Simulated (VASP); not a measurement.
# Co (P6_3/mmc) in VASP: notebook, part 2 of 2

VASP 6.6.1.

### 4 Relaxation of cell and atoms, PBE

This run uses another cell than the first one, of 11.07 Å³/atom, 0.991 times its volume.

The input, INCAR:

```
SYSTEM = Co
PREC = Accurate
ENCUT = 600
EDIFF = 1E-6
ISMEAR = -1
SIGMA = 0.1
LREAL = .False.
LASPH = .True.
NELM = 100
ALGO = Normal
ISIF = 3
LWAVE = .False.
LCHARG = .False.
GGA = PE
IBRION = 2
NSW = 80
EDIFFG = -0.01
```

The input, KPOINTS:

```
Automatic mesh
0
Gamma
  14 14 4
  0 0 0
```

The input, POSCAR:

```
Co
1.0
    2.5018845205      0.0000000000      0.0000000000
   -1.2509422603      2.1666955521      0.0000000000
    0.0000000000      0.0000000000      8.1711548441
Co
4
Direct
    0.0000000000      0.0000000000      0.0000000000
    0.0000000000      0.0000000000      0.5000000000
    0.3333333333      0.6666666667      0.2500000000
    0.6666666667      0.3333333333      0.7500000000
```

Potentials or basis: VASP PAW PBE potentials, release 64 (Co).

Run with:

```
$ cat potpaw_PBE.64/Co/POTCAR > POTCAR
$ mpirun -np 1 vasp_std > vasp.out
```

OUTCAR:

```text
SYSTEM = Co
   PREC = Accurate
   ENCUT = 600
   EDIFF = 1E-6
   ISMEAR = -1
   LREAL = .False.
   LASPH = .True.
   NELM = 100
   ISIF = 3
   GGA = PE
   IBRION = 2
   NSW = 80
   EDIFFG = -0.01

 ion  position               nearest neighbor table
   1  0.000  0.000  0.000-   3 2.50   4 2.50   4 2.50   3 2.50   4 2.50   3 2.50
   2  0.000  0.000  0.500-   3 2.50   4 2.50   4 2.50   3 2.50   4 2.50   3 2.50
   3  0.333  0.667  0.250-   1 2.50   2 2.50   1 2.50   2 2.50   1 2.50   2 2.50
   4  0.667  0.333  0.750-   1 2.50   2 2.50   1 2.50   2 2.50   1 2.50   2 2.50

  LATTYP: Found a hexagonal cell.
 ALAT       =     2.5018845205
 C/A-ratio  =     3.2660000001

  Lattice vectors:

 A1 = (   2.5018845205,   0.0000000000,   0.0000000000)
 A2 = (  -1.2509422603,   2.1666955521,   0.0000000000)
 A3 = (   0.0000000000,   0.0000000000,   8.1711548441)

Analysis of symmetry for initial positions (statically):
=====================================================================
 Subroutine PRICEL returns:
 Original cell was already a primitive cell.
[... 185 lines left out ...]

 k-point     1 :       0.0000    0.0000    0.0000
  band No.  band energies     occupation
      1       1.1672      2.00000
      2       3.3886      2.00000
      3       3.3898      2.00000
      4       5.3594      2.00000
      5       7.6684      2.00000
      6       7.6768      2.00000
[... 742 lines left out ...]
--------------------------------------- Ionic step        5  -------------------------------------------

 number of electron      36.0000002 magnetization

 Free energy of the ion-electron system (eV)
  ---------------------------------------------------
  ext. energy  EPLUGINS =         0.00000000
  ---------------------------------------------------
  free energy    TOTEN  =       -27.47659307 eV

  energy without entropy =      -27.15422382  energy(sigma->0) =      -27.31540844

 E-fermi :  10.8947     XC(G=0): -13.7246

 val. band max:       10.8860448800   @ k =   0.2857   0.0714   0.0000
 cond. band min:      10.8952650041   @ k =   0.2857   0.0000   0.2500
 fundamental gap:      0.0092201240
 Fermi energy:        10.8947322347

 k-point     1 :       0.0000    0.0000    0.0000
  band No.  band energies     occupation
      1       1.7774      2.00000
      2       4.1119      2.00000
      3       4.1138      2.00000
      4       6.0317      2.00000
      5       8.5249      2.00000
      6       8.5358      2.00000
[... 622 lines left out ...]
  FREE ENERGIE OF THE ION-ELECTRON SYSTEM (eV)
  ---------------------------------------------------
  free  energy   TOTEN  =       -27.4765930687 eV

  energy  without entropy=      -27.1542238159  energy(sigma->0) =      -27.31540844

 reached required accuracy - stopping structural energy minimisation
```

OSZICAR:

```text
N       E                     dE             d eps       ncg     rms          rms(c)
DAV:   1     0.250055757543E+03    0.25006E+03   -0.17610E+04  3168   0.243E+03
DAV:   2    -0.143276869530E+02   -0.26438E+03   -0.25757E+03  3186   0.414E+02
DAV:   3    -0.313480675366E+02   -0.17020E+02   -0.15799E+02  4032   0.134E+02
DAV:   4    -0.325510627531E+02   -0.12030E+01   -0.11350E+01  4210   0.304E+01
[... 49 lines left out ...]
DAV:   2    -0.274766734555E+02    0.26816E-03   -0.34053E-04  4818   0.293E-01    0.573E-02
DAV:   3    -0.274770377499E+02   -0.36429E-03   -0.21226E-03  5146   0.790E-01    0.308E-01
DAV:   4    -0.274765961394E+02    0.44161E-03   -0.18521E-03  5198   0.770E-01    0.116E-02
DAV:   5    -0.274765932258E+02    0.29135E-05   -0.39557E-05  3216   0.627E-02    0.531E-03
DAV:   6    -0.274765930687E+02    0.15711E-06   -0.11163E-06  1708   0.159E-02
   5 F= -.27476593E+02 E0= -.27315408E+02  d E =-.792118E-04
```

CONTCAR:

```text
Co
   1.00000000000000
     2.4458181006935948    0.0000000000012969    0.0000000000000000
    -1.2229090503945537    2.1181406082469567   -0.0000000000000000
     0.0000000000000000    0.0000000000000000    7.9607844113282011
  Co
     4
Direct
     0.0000000000000000    0.0000000000000000    0.0000000000000000
     0.0000000000000000    0.0000000000000000    0.5000000000000000
     0.3333333332999970    0.6666666667000030    0.2500000000000000
     0.6666666667000030    0.3333333332999970    0.7500000000000000

  0.00000000E+00  0.00000000E+00  0.00000000E+00
  0.00000000E+00  0.00000000E+00  0.00000000E+00
  0.00000000E+00  0.00000000E+00  0.00000000E+00
  0.00000000E+00  0.00000000E+00  0.00000000E+00
```

Run time: 7.6 min. Hardware: 1 thread of AMD EPYC 7R13, shared host; peak memory 0.19 GiB.

What came out:

```
Free energy                            : -27.4766 eV
Relaxed volume                         : 10.31 Å³/atom
Relaxed cell                           : a = 2.446 Å, b = 2.446 Å, c = 7.961 Å, α = 90.00°, β = 90.00°, γ = 120.00°
Space group after relaxing (to 0.05 Å) : P6_3/mmc (No. 194)
Energy gained by relaxing              : 38.0 meV/atom
Ionic steps                            : 5
Pressure after relaxing                : 0.1 GPa
```

Step by step:
```csv
step,energy change (eV),largest force (eV/Å),pressure (GPa),volume (Å³)
1,0.0000,0.0000,-14.87,44.29
2,0.0761,0.0000,24.53,38.03
3,-0.1518,0.0000,-0.30,41.30
4,-0.1519,0.0000,0.14,41.24
5,-0.1520,0.0000,0.07,41.24
```

Final structure:
```cif
data_structure
_symmetry_space_group_name_H-M 'P 1'
_symmetry_Int_Tables_number 1
_cell_length_a 2.4458
_cell_length_b 2.4458
_cell_length_c 7.9608
_cell_angle_alpha 90.000
_cell_angle_beta 90.000
_cell_angle_gamma 120.000
_cell_volume 41.24
loop_
_atom_site_label
_atom_site_type_symbol
_atom_site_fract_x
_atom_site_fract_y
_atom_site_fract_z
_atom_site_occupancy
Co1 Co 0.00000 0.00000 0.00000 1
Co2 Co 0.00000 0.00000 0.50000 1
Co3 Co 0.33333 0.66667 0.25000 1
Co4 Co 0.66667 0.33333 0.75000 1
```

Levels at points of the mesh, in eV from the Fermi level:
```tsv
k point	band 14	band 15	band 16	band 17	band 18	band 19	band 20	band 21	band 22
(0.00, 0.00, 0.00)	-1.61	-1.61	-0.85	-0.85	-0.47	-0.47	-0.19	-0.19	-0.11
(0.50, 0.00, 0.00)	0.32	0.32	0.36	0.38	0.48	0.49	0.51	0.52	1.65
(0.00, 0.00, 0.50)	-1.77	-1.58	-1.58	-0.66	-0.66	-0.66	-0.66	0.07	0.07
(0.50, 0.00, 0.50)	-0.83	-0.04	-0.04	0.34	0.34	0.47	0.47	1.91	1.91
```

Caveat: the bands computed are all filled at some k points, so no gap is given; the run has no spin polarisation.

### 5 The runs side by side

```csv
task,cell,k mesh,cutoff (eV),gap on the mesh (eV),pressure (GPa)
single point,"a = 2.513, b = 2.513, c = 8.179 Å, angles 90.0, 90.0, 120.0°, 4 atoms",17 × 17 × 5,520,none,-16.4
single point,"a = 2.449, b = 2.449, c = 7.972 Å, angles 90.0, 90.0, 120.0°, 4 atoms",19 × 19 × 6,520,none,-0.9
relaxation of cell and atoms,"relaxed from a = 2.502, b = 2.502, c = 8.171 Å, angles 90.0, 90.0, 120.0°, 4 atoms",14 × 14 × 4,600,-,0.1
```

Alike in all rows: level PBE; potentials or basis VASP PAW PBE potentials, release 64 (Co); no spin polarisation; smearing fermi-dirac 0.1 eV.

Caveats: the run has no spin polarisation; the bands computed are all filled at some k points, so no gap is given (some runs).

Total energies depend on the potentials used, so only differences within one code and one set of settings carry meaning.

Refining the calculation:

The output of one of the VASP runs behind these results (Co, PBE, 14×14×4 mesh) holds a warning:

```
Your highest band is occupied at some k-points! Unless you are
performing a calculation for an insulator or semiconductor, without
unoccupied bands, you have included TOO FEW BANDS!! Please increase
the parameter NBANDS in file INCAR to ensure that the highest band
is unoccupied at all k-points. It is always recommended to include
a few unoccupied bands to accelerate the convergence of
molecular-dynamics runs (even for insulators or semiconductors),
since the presence of unoccupied bands improves wavefunction
prediction and helps to suppress 'band-crossings'.
```

With 22 bands the highest one wasn't always empty. A run without an empty band can't tell whether further states should be occupied, and if they should, its results are off.

So the calculation was run again with this line in the INCAR, all else as before:

```
NBANDS = 31
```

The warning no longer appears.

|  | first run | second run |
| --- | --- | --- |
| energy per atom, σ → 0 (eV) | -6.8289 | -6.8287 |
| relaxed volume per atom (Å³) | 10.31 | 10.31 |
| relaxed length of the first cell vector (Å) | 2.446 | 2.446 |
| relaxed length of the third cell vector (Å) | 7.961 | 7.961 |

Here the values hardly move, which could only be known by checking.

Both runs used VASP 6.6.1, the later one in a build with local bug fixes. The second took 161 s on one core of an Intel Xeon 6975P-C, on a shared host.
